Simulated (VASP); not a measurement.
Input of a VASP 6.6.1 run:

INCAR

```
SYSTEM = Zr5Ti3
  ALGO = Normal
  EDIFF = 1E-6
  ENCUT = 520
  GGA = PE
  ISIF = 2
  ISMEAR = -1
  ISYM = 0
  LASPH = .True.
  LCHARG = .False.
  LREAL = Auto
  LWAVE = .False.
  NBANDS = 162
  NELM = 100
  PREC = Accurate
  SIGMA = 0.2568
```

Contents of KPOINTS:

```
Automatic mesh
0
Gamma
  1 1 1
  0.25 0.25 0.25
```

The input POSCAR:

```
Zr5Ti3
1.0
    8.0883500000     -0.0717440000      0.2860350000
   -0.0717440000      7.8939330000     -0.0068350000
    0.2860350000     -0.0068350000      8.1197920000
Zr Ti
15 9
Direct
    0.7422435460      0.0786498136      0.3682278978
    0.0641450910      0.4542351023      0.8818490616
    0.9273891907      0.8230379001      0.7665588844
    0.2295825838      0.1019591289      0.8284359053
    0.1413245902      0.0848158597      0.2663529974
    0.6048386724      0.7149171706      0.5780101792
    0.5144523549      0.1497382969      0.1090290345
    0.9398950828      0.4367479632      0.2319424294
   -0.0419163562      0.1501009352      0.5563969477
    0.0841167821      0.7950645199      0.0601574427
    0.7043942562      0.4473041490      0.9223000925
    0.3015982303      0.4360938113      0.0989706450
    0.4050828172      0.4084265338      0.7454911076
    0.7665895480      0.4251424721      0.5852215682
    0.3574654392      0.1418815885      0.5111562136
    0.4418415335      0.7880503299      0.9566973121
    0.2076657185      0.7718469458      0.6787574004
   -0.0477880337      0.7237867226      0.4512653936
    0.8964386340      0.1205862238      0.0503991213
    0.2081495551      0.4517477111      0.4946133642
    0.3672507434      0.7886712315      0.3562287065
    0.6964869289      0.7805092714      0.1690031151
    0.6050526342      0.4851965951      0.2765936724
    0.5960519937      0.0479534443      0.8076257409
```

Potentials or basis: VASP PAW PBE potentials, release 64 (Zr_sv, Ti_sv).

The run is started by

```sh
$ cat potpaw_PBE.64/Zr_sv/POTCAR potpaw_PBE.64/Ti_sv/POTCAR > POTCAR
$ mpirun -np 1 vasp_std > vasp.out
```

Problem. Predict the largest force.

Solution. 3.385 eV/Å.

Problem. Predict the pressure.

Solution. 2.8 GPa.

Stress tensor (GPa, compression positive):
```
 4.18 -1.25  0.08
-1.25 -0.60  2.18
 0.08  2.18  4.81
```

Caveat: the k points lie up to 0.80 Å⁻¹ apart; the atoms stand as in a frame of molecular dynamics.

Cost: the PBE single point behind this (24 atoms in its input) took 6.8 min (wall time) on one MPI rank of Intel Xeon 6975P-C (Granite Rapids). The host was shared with other jobs.

A second look at the settings:

The output of the VASP run above holds a warning:

```
Your highest band is occupied at some k-points! Unless you are
performing a calculation for an insulator or semiconductor, without
unoccupied bands, you have included TOO FEW BANDS!! Please increase
the parameter NBANDS in file INCAR to ensure that the highest band
is unoccupied at all k-points. It is always recommended to include
a few unoccupied bands to accelerate the convergence of
molecular-dynamics runs (even for insulators or semiconductors),
since the presence of unoccupied bands improves wavefunction
prediction and helps to suppress 'band-crossings'.
```

With 162 bands the highest one wasn't always empty. A run without an empty band can't tell whether further states should be occupied, and if they should, its results are off.

The run was repeated with this line in the INCAR, all else as before:

```
NBANDS = 227
```

The warning no longer appears.

|  | first run | second run |
| --- | --- | --- |
| energy per atom, σ → 0 (eV) | -7.8704 | -7.8668 |
| pressure (GPa) | 2.79 | 2.88 |
| largest force on an atom (eV/Å) | 3.385 | 3.391 |

With the change the energy per atom rises by 0.0036 eV. As far as this setting goes, the second run's values are the better ones. The other settings and the input cell are as before, and weren't tested.

Both runs used VASP 6.6.1, the later one in a build with local bug fixes that don't change this comparison. The second took 5.2 min on one core of an Intel Xeon 6975P-C, on a shared host.
